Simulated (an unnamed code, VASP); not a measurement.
# SnS2: VASP beside the unnamed code, part 2 of 2

Aim: how closely do two programs agree when they are given the same cell, functional and k mesh? The cell is taken from a series of runs on this material, whose earlier steps may have relaxed, scaled, displaced or heated it; both programs get it as it stands.

VASP 6.6.1 and the unnamed code.

So far: The structure; VASP: zone-centre phonons, PBE, pair 1.

**3. The unnamed code: zone-centre phonons, PBE, pair 1**

Level of this step: the unnamed code beside VASP: Kohn-Sham DFT, plane waves, PBE (unnamed code).

The unnamed code runs on its PAW soft_1 files.

The same cell, functional and mesh now go to the unnamed code, which takes its cutoff from its data sets.

Contents of input.yaml:

```yaml
crystal:
  lattice:
    - [3.6274462135, 0.0, 0.0]
    - [-1.8137231068, 3.1414605718, 0.0]
    - [0.0, 0.0, 29.504]
  atoms:
    - { symbol: Sn, position: [0.0, 0.0, 0.3389370933] }
    - { symbol: S, position: [0.3333333333, 0.6666666667, 0.3899028896] }
    - { symbol: S, position: [0.6666666667, 0.3333333333, 0.287971297] }
  periodic: [true, true, false]
kpoints:
  mp_grid: { grid: [9, 9, 1] }
hamiltonian:
  xc: pbe
  pseudopotentials: { kind: paw, paw: { folder: soft_1 } }
scf:
  occupations: { method: fixed }
output:
  eigenvalues: true
phonons:
  method: dfpt
```

Command:

```bash
$ dft run input.yaml --threads 4 --pin off --max-ram 16384MiB --backend cpu --events-out ev --progress --plain --runs-dir out
```

Numbers of over 12 decimals in the logs are rounded to 6 here.

The program printed:

```text
Warning: crystal.symmetry: narrowed to the stabiliser of the run's FFT grids — unitary ops 12 → 6. A phonons.method: dfpt run fills in the rows of the dynamical matrix that it does not solve by its symmetry operations, which is exact only for operations that map its FFT grids onto themselves: filled in by any other, the frequencies could depend on the order in which like atoms are typed, or, by more than the grids' own error, on where the crystal sits among the grids' points. Excluded: 6 operations. The run can therefore solve more perturbations, solve them on more k-points, or both, and cost more. [rest of the remark cut]
Engine: dft, aarch64-unknown-linux-gnu
Pseudopotentials: kind: paw
Pseudopotential: Sn, paw, valence charge 14, recommended cutoff 420 eV (normal), soft_1/Sn.paw
Pseudopotential: S, paw, valence charge 6, recommended cutoff 420 eV (normal), soft_1/S.paw
Functional definition: PBE
  parameter kappa = 0.804
  parameter beta = 0.066725
  exchange = pbe_x(kappa = kappa, mu = beta*pi^2/3)
  correlation = pbe_c(beta = beta)
Crystal: 3 atoms, lattice volume = 336.212 Å³
Basis set: ecut = 420 eV, 6495 PW (Γ), exchange–correlation on 50×50×400 points (8 copies of the dense FFT grid, shifted against one another)
Bands: 17, of which v1, the nominal top of the filled ones, is band 13 counted from 1 (12 counted from 0)
Symmetry: 12 space group operations
k-points: 25 of 81 (irreducible under 2 space group operations, time reversal used)
Non-local potential: Sn, projectors of the file, l = 0: 2, l = 1: 2, l = 2: 2, l = 3: 1
Non-local potential: S, projectors of the file, l = 0: 2, l = 1: 2, l = 2: 1
PAW form: soft (Blöchl's): semilocal exchange-correlation on the pseudo side does not see the compensation charge
PAW one-centre angular grid: Sn, 590 points (default); XC on 64 Gauss nodes
PAW one-centre angular grid: S, 110 points (default); XC on 64 Gauss nodes
Initial density: superposition of atomic densities (neutral atoms: chi_scale 0, normalization atom)
Initial wavefunctions: pseudopotential atomic-orbital guess
Functional: x = pbe(κ = 0.804, μ = 0.219515), c = pbe(β = 0.066725)
SCF iter   1: F=—  HF=-7830.042573 eV  |F-HF|=—  |Δ(HF+E_count)|=         —  Δρ=1.82e-2  dr2=1.76e0  ethr=3.10e-3  ⟨swp⟩=8.5  Hψ=2832  notcnv=0  defer=44
preconditioner: auto → none  [insulator: Δε(μ)=2.063 eV  Ē_g=15.657 eV  n_scr=16 (ndim 8)  ℏωp=10.3 eV  f_vac=0.762  ε∞_Penn≈1.4]
SCF iter   2: F=—  HF=-7829.612791 eV  |F-HF|=—  |Δ(HF+E_count)|=   4.30e-1  Δρ=8.53e-3  dr2=3.95e-1  ethr=3.10e-3  ⟨swp⟩=5.0  Hψ=1375  notcnv=0  defer=46
SCF iter   3: F=—  HF=-7829.535918 eV  |F-HF|=—  |Δ(HF+E_count)|=   7.69e-2  Δρ=4.41e-3  dr2=7.01e-2  ethr=1.52e-3  ⟨swp⟩=4.5  Hψ=976  notcnv=0  defer=49
SCF iter   4: F=—  HF=-7829.528475 eV  |F-HF|=—  |Δ(HF+E_count)|=   7.44e-3  Δρ=1.86e-3  dr2=7.77e-3  ethr=2.70e-4  ⟨swp⟩=3.8  Hψ=940  notcnv=0  defer=49
SCF iter   5: F=—  HF=-7829.528543 eV  |F-HF|=—  |Δ(HF+E_count)|=   6.86e-5  Δρ=3.66e-4  dr2=3.08e-4  ethr=2.99e-5  ⟨swp⟩=3.6  Hψ=739  notcnv=0  defer=49
SCF iter   6: F=—  HF=-7829.528648 eV  |F-HF|=—  |Δ(HF+E_count)|=   1.05e-4  Δρ=6.11e-5  dr2=9.16e-6  ethr=1.18e-6  ⟨swp⟩=3.0  Hψ=907  notcnv=0  defer=49
SCF iter   7: F=—  HF=-7829.528653 eV  |F-HF|=—  |Δ(HF+E_count)|=   4.33e-6  Δρ=2.61e-5  dr2=2.70e-6  ethr=3.52e-8  ⟨swp⟩=3.2  Hψ=995  notcnv=0  defer=49
SCF iter   8: F=—  HF=-7829.528632 eV  |F-HF|=—  |Δ(HF+E_count)|=   2.04e-5  Δρ=1.02e-5  dr2=3.84e-7  ethr=1.04e-8  ⟨swp⟩=2.2  Hψ=744  notcnv=0  defer=49
SCF iter   9: F=—  HF=-7829.528632 eV  |F-HF|=—  |Δ(HF+E_count)|=   2.29e-7  Δρ=1.81e-6  dr2=1.08e-8  ethr=1.48e-9  ⟨swp⟩=2.6  Hψ=862  notcnv=0  defer=49
SCF iter  10: F=—  HF=-7829.528632 eV  |F-HF|=—  |Δ(HF+E_count)|=   4.67e-9  Δρ=2.46e-7  dr2=1.45e-10  ethr=4.17e-11  ⟨swp⟩=3.2  Hψ=979  notcnv=0  defer=49
SCF iter  11: F=-7829.528632 eV  HF=-7829.528632 eV  |F-HF|=3.55e-11  |Δ(HF+E_count)|=  7.46e-11  Δρ=6.38e-8  dr2=1.57e-11  ethr=1.00e-12  ⟨swp⟩=24.4  Hψ=5338  notcnv=0
SCF 1 converged in 11 iterations: F = -7829.528632 eV  dr2 = 1.57e-11
  greatest PAW one-centre occupation: 0.993 electrons in one spin orbital (limit 2), on the Sn atom at site 0 (counted from 0), in its partial waves of l = 2
DFPT response loops at Γ: preconditioner auto → none (the input reference at scf.mixing.eps_inf says where Resta's filter doesn't serve); β = 0.50; Broyden in place of MSR1
SCF converged after 11 iterations
Free energy (F): -7829.528632 eV
Harris-Foulkes:  -7829.528632 eV  (|F-HF|=3.55e-11)
Internal energy: -7829.528632 eV  (E = F + TS)
E sigma→0 (E₀):  -7829.528632 eV
Fermi energy:    -6.666701 eV
--- Per-component energies (eV) ---
  E_band       = -458.285541
  E_kinetic    = 379.025161
  E_local      = -33796.907199  (includes V_loc(G=0)·N_el)
  E_nonlocal   = 214.414334
  E_hartree    = 16667.872304
  E_xc         = -302.296625
  E_vxc        = -244.026185  (∫ρ·V_xc dr)
  E_paw        = -5589.157796  (= ΣΔE_a)
  E_vpaw       = -346.536817  (= ΣTr[D̂ρ^β])
  E_aug_tail   = 0.000296  (compensation charges beyond the density's cutoff)
  E_ewald      = 14597.520893
  E_smearing   = -0.000000  (= −TS)
  E_closure    = -0.000000  (closes the sum)
  Σ components = -7829.528632   (vs F -7829.528632, Δ=0.00e0)
--- Band table (eV; the first three rows and the last of 25) ---
  k-point 0: bands = [... 9 lower, -7.1142, -7.1142, -6.7365, -6.7365, -4.1631, -2.7308, -1.1426, -1.1426]
  k-point 1: bands = [... 9 lower, -7.6447, -7.4688, -7.2749, -6.6667, -3.7399, -2.1300, -1.3331, -0.8550]
  k-point 2: bands = [... 9 lower, -8.2650, -8.0548, -7.4757, -6.7254, -3.8909, -1.7970, -0.6129, -0.3287]
  k-point 24: bands = [... 9 lower, -9.7748, -8.6816, -7.8249, -7.0719, -3.9509, -1.1331, -0.4880, 0.1445]
--- Phonons (Γ-DFPT): 6 representative perturbations + reference, on 25 of 81 k-points (Σ response iterations 30) ---
  ASR residual: 8.798e-5 → 0.000e0 eV/Å²; symmetrization residual: 3.071e-5 eV/Å²
  The last average, over the group as it would stand without the narrowing to the FFT grids, took up to 1.427e-6 eV/Å² of the zone centre's force constants
  ASR residual per site (eV/Å²): 8.80e-5 1.82e-5 2.10e-5
  Γ frequencies (cm⁻¹): 0.00 0.00 0.00 189.34 189.34 202.48 202.48 306.56 357.11
  non-analytic LO–TO correction: not included (Born effective charges unavailable; polar crystals: no LO–TO splitting at Γ)
```

Elapsed: 27 s, on 4 threads of Arm Neoverse V2, shared host; peak memory 0.96 GiB.

**4. Comparison**

Known differences besides the potentials themselves: fixed occupations in the unnamed code, narrow Gaussian smearing in VASP; the unnamed code cuts the interaction across the vacuum, VASP repeats the sheet with a dipole correction (LDIPOL); the cutoff is 420 eV in the unnamed code and 500 eV in VASP. Total energies have different zeros and are not compared.

Compared:

```tsv
quantity	unnamed code	VASP	difference
frequency 1 of the sorted lists (cm⁻¹)	0.0	-54.2	+54.2
```

That frequency is where the two lists differ most. Here are all the zone-centre modes by rising frequency (cm⁻¹; imaginary ones negative). Three are rigid translations and should lie at zero:

```tsv
program	modes
unnamed code	0.0, 0.0, 0.0, 189.3, 189.3, 202.5, 202.5, 306.6, 357.1
VASP	-54.2, -0.1, -0.1, 188.2, 188.2, 201.1, 201.1, 307.1, 375.3
```

Not compared: the zone-centre modes one by one (VASP has an acoustic mode far from zero). Where the cell holds vacuum, a pressure given here is an average over it and none of the material.

**5. VASP: zone-centre phonons, PBE, pair 2**

Second derivatives magnify differences that forces hide, and they need a tight electronic threshold.

Contents of INCAR:

```
SYSTEM = SnS2
PREC = Accurate
ENCUT = 500
EDIFF = 1E-08
NELM = 120
ISMEAR = 0
SIGMA = 0.01
LREAL = .FALSE.
ALGO = Normal
GGA = PE
NBANDS = 19
LORBIT = 11
LWAVE = .FALSE.
LCHARG = .FALSE.
ISIF = 2
LDIPOL = .TRUE.
IDIPOL = 3
DIPOL = 0.5 0.5 0.339
LVHAR = .TRUE.
IBRION = 8
LASPH = .TRUE.
GGA_COMPAT = .FALSE.
EFERMI = MIDGAP
NELMDL = -8
KPAR = 2
```

Contents of POSCAR:

```
SnS2
1.0
    3.5904314562      0.0000000000      0.0000000000
   -1.7952157281      3.2055720120      0.0000000000
    0.0000000000      0.0000000000     29.5040000000
Sn S
1 2
Direct
    0.0000000000      0.0000000000      0.3389370933
    0.3327271341      0.6654542682      0.3896946792
    0.6672728659      0.3345457318      0.2881795074
```

Contents of KPOINTS:

```
Automatic mesh
0
Gamma
9 9 1
0 0 0
```

Potentials, in the order of the species: Sn_d and S (PBE family, release 64).

Command:

```bash
$ mpirun -np 2 vasp_std
```

The program printed:

```text
[... set-up lines as in an earlier step ...]
 entering main loop
       N       E                     dE             d eps       ncg     rms          rms(c)
DAV:   1     0.183967505830E+03    0.18397E+03   -0.10578E+04  1150   0.102E+03
DAV:   2     0.992240406038E+01   -0.17405E+03   -0.16886E+03  1271   0.222E+02
DAV:   3    -0.130647318691E+02   -0.22987E+02   -0.22922E+02  1247   0.925E+01
DAV:   4    -0.136905776546E+02   -0.62585E+00   -0.62508E+00  1363   0.186E+01
[...]
DAV:  27    -0.131888762993E+02   -0.11219E-06   -0.57040E-10  1067   0.121E-04    0.300E-05
DAV:  28    -0.131888763445E+02   -0.45251E-07   -0.57649E-11  1047   0.623E-05    0.234E-05
DAV:  29    -0.131888763520E+02   -0.74624E-08    0.22230E-10   987   0.314E-05
   1 F= -.13188876E+02 E0= -.13188876E+02  d E =0.000000E+00
 Linear response reoptimize wavefunctions to high precision
DAV:   1    -0.131888763541E+02   -0.21037E-08    0.24622E-10   976   0.247E-05
DAV:   2    -0.131888763541E+02   -0.16371E-10    0.25269E-10   727   0.897E-06
 Linear response DOF=           6
 Linear response progress:
[...]
RMM:  13    -0.101953860308E+00   -0.31458E-07    0.15484E-07  2077   0.157E-05    0.341E-06
RMM:  14    -0.101953873405E+00   -0.13097E-07    0.18584E-08  1846   0.189E-05    0.293E-06
RMM:  15    -0.101953868086E+00    0.53183E-08    0.59675E-08  1897   0.112E-05    0.144E-06
 first order change of Fermi-energy  -0.39265E-01
 force on displaced ion       2 direction 2 :  -0.000  -3.425   0.266
 Linear response progress:
  Degree of freedom:   6/  6
       N       E                     dE             d eps       ncg     rms          rms(c)
RMM:   1    -0.166474311216E+00   -0.16647E+00   -0.12680E-01  2281   0.218E+00
RMM:   2    -0.134442369522E+00    0.32032E-01   -0.12531E-02  1947   0.624E-01    0.229E-01
RMM:   3    -0.132895882322E+00    0.15465E-02   -0.26376E-03  1818   0.222E-01    0.114E-01
RMM:   4    -0.132789395807E+00    0.10649E-03   -0.32874E-04  1839   0.975E-02    0.452E-02
[...]
RMM:  23    -0.133303647136E+00   -0.66156E-07    0.18392E-09  1873   0.781E-06    0.305E-07
RMM:  24    -0.133303668148E+00   -0.21012E-07    0.11215E-08  1705   0.633E-06    0.263E-07
RMM:  25    -0.133303673036E+00   -0.48883E-08   -0.20265E-09  1600   0.606E-06    0.714E-08
 first order change of Fermi-energy   0.20645E+00
 force on displaced ion       2 direction 3 :  -0.000   0.257 -11.768
 Linear response finished
```

OUTCAR, selected parts (step 5):

```text
  Total        1.6237545      0.3134934     -0.0462025      0.0000000      0.0037962      0.0000000
  in kB        7.6612188      1.4791283     -0.2179931      0.0000000      0.0179114      0.0000000
  external PRESSURE =       2.9741180 kB  Pullay stress =       0.0000000 kB

 POSITION                                       TOTAL-FORCE (eV/Angst)
 -----------------------------------------------------------------------------------
      0.00000      0.00000     10.00000         0.000000      0.000000     -0.000000
     -0.00000      2.13316     11.49755         0.000000      0.001179     -0.007405
      1.79522      1.07241      8.50245         0.000000     -0.001179      0.007405
 -----------------------------------------------------------------------------------
    total drift:                               -0.000000     -0.000000      0.000081

[... 2 further parts left out ...]
```

**6. The unnamed code: zone-centre phonons, PBE, pair 2**

The same cell, functional and mesh now go to the unnamed code, which takes its cutoff from its data sets.

The cell is taken from a series of runs on this material, whose earlier steps may have relaxed, scaled, displaced or heated it; both programs get it as it stands.

input.yaml, the sections that differ from step 3:

```yaml
crystal:
  lattice:
    - [3.5904314562, 0.0, 0.0]
    - [-1.7952157281, 3.205572012, 0.0]
    - [0.0, 0.0, 29.504]
  atoms:
    - { symbol: Sn, position: [0.0, 0.0, 0.3389370933] }
    - { symbol: S, position: [0.3327271341, 0.6654542682, 0.3896946792] }
    - { symbol: S, position: [0.6672728659, 0.3345457318, 0.2881795074] }
  periodic: [true, true, false]
# kpoints, hamiltonian, scf, output, phonons: as in step 3
```

Command:

```bash
$ dft run input.yaml --threads 4 --pin off --max-ram 16384MiB --backend cpu --events-out ev --progress --plain --runs-dir out
```

The program printed:

```text
[...]
Crystal: 3 atoms, lattice volume = 339.573 Å³
Basis set: ecut = 420 eV, 6557 PW (Γ), exchange–correlation on 60×60×400 points (8 copies of the dense FFT grid, shifted against one another)
Bands: 17, of which v1, the nominal top of the filled ones, is band 13 counted from 1 (12 counted from 0)
Symmetry: 4 space group operations
[...]
k-point 2: bands = [... 9 lower, -8.3249, -7.9542, -7.4310, -6.6600, -3.8903, -1.7265, -0.7619, -0.2581]
  k-point 24: bands = [... 9 lower, -9.8009, -8.6186, -7.8009, -7.0884, -4.0949, -1.1729, -0.5769, -0.0644]
[...]
ASR residual: 2.146e-4 → 0.000e0 eV/Å²; symmetrization residual: 6.175e-6 eV/Å²
[...]
ASR residual per site (eV/Å²): 8.55e-5 2.15e-4 2.12e-4
  Γ frequencies (cm⁻¹): 0.00 0.00 0.00 186.14 191.27 192.25 207.49 303.73 353.94
[...]
[key lines of the parts left out:]
SCF converged after 10 iterations
Free energy (F): -7829.530467 eV
Fermi energy:    -6.628830 eV
```

It took 32 s on 4 threads of Arm Neoverse V2, shared host; peak memory 1 GiB.

**7. Comparison**

Compared:

```tsv
quantity	unnamed code	VASP	difference
frequency 1 of the sorted lists (cm⁻¹)	0.0	-54.3	+54.3
```

That frequency is where the two lists differ most. Here are all the zone-centre modes by rising frequency (cm⁻¹; imaginary ones negative). Three are rigid translations and should lie at zero:

```tsv
program	modes
unnamed code	0.0, 0.0, 0.0, 186.1, 191.3, 192.2, 207.5, 303.7, 353.9
VASP	-54.3, -0.3, -0.3, 185.1, 190.1, 191.0, 205.8, 304.2, 372.1
```

Not compared: the zone-centre modes one by one (VASP has an acoustic mode far from zero). Where the cell holds vacuum, a pressure given here is an average over it and none of the material.

**8. What came out**

| Item | Value |
| --- | --- |
| difference in frequency 1 of the sorted lists (zone-centre phonons, PBE, pair 1) | 54 cm⁻¹ |
| difference in frequency 1 of the sorted lists (zone-centre phonons, PBE, pair 2) | 54 cm⁻¹ |

The difference in frequency 1 of the sorted lists is 54 cm⁻¹ (zone-centre phonons, PBE, pair 1). What causes the difference of the zone-centre phonons, PBE, pair 1 pair stays open here. What causes the difference of the zone-centre phonons, PBE, pair 2 pair stays open here. Such differences can come from data sets, numerical settings and the points named under the comparisons, not from the functional's error against experiment.

**A fault in the set-up: the dipole correction in a response run**

The input of VASP's phonon run in step 5 combines linear response (IBRION = 8) with the dipole correction (LDIPOL). VASP doesn't warn of that, but in this version the combination can spoil the modes that move atoms along the normal. The modes show it: a free slab can be moved in any direction at no cost, so three of them must be zero, yet only two lie within 10 cm⁻¹ of zero.

The rerun leaves the dipole correction out. Changes to INCAR:

```diff
-LDIPOL = .TRUE.
-IDIPOL = 3
-DIPOL = 0.5 0.5 0.339
-LVHAR = .TRUE.
-KPAR = 2
+KPAR = 8
```

KPAR shares the k points among the ranks. The runs of the test:

| run | LDIPOL |
| --- | --- |
| first run | on |
| rerun | off |
| finite displacements | on |

The modes in cm⁻¹, with imaginary ones negative and each column sorted, so that a row need not be the same vibration throughout:

| no. | first run | rerun | finite displacements | unnamed code, unchanged |
| --- | --- | --- | --- | --- |
| 1 | -54.3 | -0.3 | -0.2 | 0.0 |
| 2 | -0.3 | -0.3 | -0.1 | 0.0 |
| 3 | -0.3 | -0.2 | 0.0 | 0.0 |
| 4 | 185.1 | 185.1 | 185.0 | 186.1 |
| 5 | 190.1 | 190.1 | 190.1 | 191.3 |
| 6 | 191.0 | 190.9 | 190.9 | 192.2 |
| 7 | 205.8 | 205.8 | 206.0 | 207.5 |
| 8 | 304.2 | 304.0 | 303.9 | 303.7 |
| 9 | 372.1 | 354.5 | 355.0 | 353.9 |

Finite displacements (IBRION = 6) are an independent check, and do work with the dipole correction. Row by row, the rerun and that check differ by at most 0.6 cm⁻¹. The first run was on 2 MPI ranks of Intel Xeon Platinum 8375C at 2.90GHz (Ice Lake), shared host. The new runs used another build of VASP 6.6.1, on 8 MPI ranks of AMD EPYC (Zen 3) in a virtual machine, shared host.

Other runs of this study shared this setting, and were rerun too (modes are numbered from the lowest):

| run | quantity | first | rerun |
| --- | --- | --- | --- |
| PBE phonon run, first cell vector 3.627 Å | mode 1 (cm⁻¹) | -54.2 | -0.1 |
|  | mode 9 (cm⁻¹) | 375.3 | 357.6 |

Row by row, the first run and the rerun differ most at no. 1 (-54.3 against -0.3 cm⁻¹) and no. 9 (372.1 against 354.5 cm⁻¹). Row by row, the rerun and the unnamed code differ by at most 1.7 cm⁻¹. These values supersede the first ones. Other numbers and conclusions above still rest on the first settings, and may be off too.

[Lines on the potential files, build, host, timing and source positions are cut from VASP's logs without a mark.]

[Logs are printed without paths, hosts, clocks, repeated set-up lines and the standing remarks that a program may print on its own settings, such as how far it seeks lower states.]

[Hosts, paths, dates, database ids (printed as entryN), source tags and the programs' standing remarks are cut or masked in the printed files.]

[VASP runs that did not converge can be left out without a line of their own.]
